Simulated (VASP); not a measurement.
# WN2 (P-6m2) in VASP: a series of runs, part 2 of 2

VASP 6.6.1. Earlier steps stand in the parts before.

**3. EvGW0 quasiparticle levels, LDA**

POSCAR reads:

```
WN2
1.0
    2.9164117219      0.0000000000      0.0000000000
   -1.4582058609      2.5256866390      0.0000000000
    0.0000000000      0.0000000000      3.9011087300
W N
1 2
Direct
    0.6666666667      0.3333333333      0.5000000000
    0.0000000000      0.0000000000      0.1817509600
    0.0000000000      0.0000000000      0.8182490400
```

INCAR.step1 reads:

```
SYSTEM = WN2
  PREC = Accurate
  ENCUT = 450
  EDIFF = 1E-8
  ISMEAR = 0
  SIGMA = 0.01
  LREAL = .False.
  LASPH = .True.
  NELM = 80
  ALGO = Normal
  LWAVE = .True.
  LCHARG = .False.
```

INCAR.step2 reads:

```
SYSTEM = WN2
  PREC = Accurate
  ENCUT = 450
  EDIFF = 1E-8
  ISMEAR = 0
  SIGMA = 0.01
  LREAL = .False.
  LASPH = .True.
  NELM = 1
  ALGO = Exact
  LWAVE = .True.
  LCHARG = .False.
  NBANDS = 77
  LOPTICS = .True.
  ISTART = 1
```

INCAR.step3 reads:

```
SYSTEM = WN2
  PREC = Accurate
  ENCUT = 450
  EDIFF = 1E-8
  ISMEAR = 0
  SIGMA = 0.01
  LREAL = .False.
  LASPH = .True.
  ALGO = EVGW0
  LWAVE = .False.
  LCHARG = .False.
  NELMGW = 4
  NBANDS = 77
  ENCUTGW = 100
  NOMEGA = 48
  PRECFOCK = Fast
  ISTART = 1
  NBANDSGW = 20
```

KPOINTS reads:

```
Automatic mesh
0
Gamma
  5 5 4
  0 0 0
```

Potentials or basis: VASP PAW LDA potentials, release 64 (W_sv_GW, N_GW).

Launch:

```console
> cat potpaw_LDA.64/W_sv_GW/POTCAR potpaw_LDA.64/N_GW/POTCAR > POTCAR
> cp INCAR.step1 INCAR
> mpirun -np 1 vasp_std > vasp.out
> cp INCAR.step2 INCAR
> mpirun -np 1 vasp_std > vasp.out
> cp INCAR.step3 INCAR
> mpirun -np 1 vasp_std > vasp.out
```

OUTCAR:

```text
SYSTEM = WN2
   PREC = Accurate
   ENCUT = 450
   EDIFF = 1E-8
   ISMEAR = 0
   LREAL = .False.
   LASPH = .True.
   NELMGW = 4
   ENCUTGW = 100
   PRECFOCK = Fast
   ISTART = 1

 ion  position               nearest neighbor table
   1  0.667  0.333  0.500-   2 2.09   3 2.09   2 2.09   3 2.09   2 2.09   3 2.09
   2  0.000  0.000  0.182-   3 1.42   1 2.09   1 2.09   1 2.09
   3  0.000  0.000  0.818-   2 1.42   1 2.09   1 2.09   1 2.09

  LATTYP: Found a hexagonal cell.
 ALAT       =     2.9164117219
 C/A-ratio  =     1.3376399158

  Lattice vectors:

 A1 = (   2.9164117219,   0.0000000000,   0.0000000000)
 A2 = (  -1.4582058609,   2.5256866390,   0.0000000000)
 A3 = (   0.0000000000,   0.0000000000,   3.9011087300)

Analysis of symmetry for initial positions (statically):
=====================================================================
 Subroutine PRICEL returns:
 Original cell was already a primitive cell.

 Routine SETGRP: Setting up the symmetry group for a
 hexagonal supercell.

[... 128 lines left out ...]
   IMIX   =      4    mixing-type and parameters
     AMIX     =   0.40;   BMIX     =  1.00
     AMIX_MAG =   1.60;   BMIX_MAG =  1.00
  volume/ion in A,a.u.               =       9.58        64.64
  Fermi-wavevector in a.u.,A,eV,Ry     =   1.541723  2.913435 32.339837  2.376911
  Thomas-Fermi vector in A             =   2.647629
   LORBIT       =      0    0 simple, 1 ext, 2 COOP (PROOUT), +10 PAW based schemes
   GGA     = CA    functional components
   LHFCALC =     T    Hartree Fock is set to
   PRECFOCK=fast      Normal, Fast or Accurate (Low or Medium for compatibility)
   ENCUT4O =  -1.0   cutoff for four orbital integrals eV
   NKREDX  =     1    reduce k-point grid by
   NKREDY  =     1    reduce k-point grid by
   NKREDZ  =     1    reduce k-point grid by
   AEXX    =    1.0000 exact exchange contribution
   HFSCREEN=    0.0000 screening length (either q_TF or 0.3 A-1)
   HFSCREENC=   0.0000 screening length for correlation (either q_TF or 0.3 A-1)
   ENCUTFOCK=  -1.0 apply spherical cutoff to Coloumb kernel
   IVDW    =     0    specifies the selected vdW correction
   LEPSILON=     F    determine dielectric tensor
   LRPA    =     F    only Hartree local field effects (RPA)
   LRPAFORCE           =     F    calculate RPA forces
   ENCUTGW             = 100.0    cutoff for response function in eV
   ENCUTGWSOFT         =  80.0    soft cutoff for Coulomb kernel in GW response function in eV
   ENCUTLF             =  -1.0    cutoff for local field effects
   NELMGW              =     4    number of iterations in solving QP/BSE equation
   NELMHF              =     1    number of iterations in the inner HF iteration
   NKREDLFX            =     1    NKREDLFY  =   1   NKREDLFZ  =   1
 non-spin polarized calculation
 Gauss-broadening in eV      SIGMA  =   0.01
  energy-cutoff  :      450.00
  volume of cell :       28.74
 maximum number of plane-waves:       630
  NGX = 12; NGY = 12; NGZ = 16
   NGX = 11   NGY = 11   NGZ = 13
 maximum number of plane-waves:        78
 NGX is ok and might be reduce to    10

 QP shifts <psi_nk| G(iteration)W_0 |psi_nk>: iteration 1
 for sc-GW calculations column KS-energies equals QP-energies in previous step
 and V_xc(KS)=  KS-energies - (<T + V_ion + V_H > + <T+V_H+V_ion>^1  + <V_x>^1)

 k-point   1 :       0.0000    0.0000    0.0000
  band No.  KS-energies  QP-energies   sigma(KS)   V_xc(KS)     V^pw_x(r,r')   Z            occupation Imag(sigma)

      1     -63.9434     -65.3312     -24.5798     -22.3624     -38.6733       0.6259       2.0000       2.6524
      2     -28.4062     -29.5220     -22.9562     -21.3706     -31.9673       0.7037       2.0000       1.5357
      3     -28.1960     -29.3259     -23.2214     -21.6318     -31.7850       0.7108       2.0000       1.2607
      4     -28.1960     -29.3259     -23.2214     -21.6318     -31.7850       0.7108       2.0000       1.2607
      5     -10.1175     -11.1027     -17.9989     -16.6445     -27.0534       0.7274       2.0000       1.8344
      6      -1.2917      -2.0922     -18.7896     -17.7392     -25.5607       0.7621       2.0000       0.9543
[... 1421 lines left out ...]
      6      -3.9118      -3.9157     -18.3540      14.4371     -25.4092       0.7580       2.0000       1.1614
[... 12 lines left out ...]
     19      24.0548      24.0585     -11.6807      35.7401      -5.6078       0.8024       0.0000      -0.6193
     20      25.7475      25.7504     -15.0668      40.8179      -8.1440       0.8015       0.0000      -1.1299
```

Wall time 5.9 min (1 thread of Intel Xeon 6975P-C (Granite Rapids), shared host); peak memory 0.26 GiB.

Results:

```
Band gap on the k mesh, mean-field level : 1.82 eV, indirect (least direct gap 2.24 eV)
Quasiparticle gap                        : 2.53 eV
Least direct quasiparticle gap           : 2.82 eV
```

Quasiparticle gap after each update of the energies (eV): 2.45, 2.52, 2.53, 2.53

Caveat: the k mesh is coarse (spacing up to 0.50 Å⁻¹), so the values aren't converged; screening cutoff and mesh are small and nothing is extrapolated, so the quasiparticle values aren't converged; spin-orbit coupling is left out, which moves the levels of the heavy elements; an odd mesh through Γ misses points on the zone boundary, where band edges often lie.

Follow-up:

There is a warning in the output of the VASP run above:

```
Automatic setting of frequency mesh for GW failed. Frequency mesh
properly not suitable for determining QP energies. Consider
increasing number of kpoints.
```

The frequency grid, with NOMEGA = 48 and OMEGAMAX left to VASP, is too coarse for a Kohn–Sham gap of 1.82 eV. By default VASP stretches the grid to reach the deepest valence level, and W_sv_GW holds deep semicore states, so few points are left for the transitions near the gap. The warning speaks of k-points, but it appears when OMEGAMAX/NOMEGA is more than about half the Kohn–Sham gap, and a denser frequency grid ends it on the same k mesh.

The run was repeated with these lines in the INCAR, and nothing else changed:

```
NOMEGA = 96
OMEGAMAX = 30
```

The warning no longer appears. A third run, with NOMEGA = 192, tests whether that is enough.

|  | first run | second run | third run |
| --- | --- | --- | --- |
| quasiparticle gap (eV) | 2.53 | 2.40 | 2.39 |
| least direct quasiparticle gap (eV) | 2.82 | 2.67 | 2.67 |

The coarse grid made the gap 0.13 eV wider than the second run's. Refining further moves it by only 0.01 eV, so about 2.39 eV is the value to keep from these settings. The k mesh, the bands and the response cutoff are unchanged, so this says nothing about their convergence.

All runs used VASP 6.6.1, the later ones in a build with local bug fixes that don't change this comparison. The second took 6.2 min on one core of an Intel Xeon 6975P-C, on a shared host.
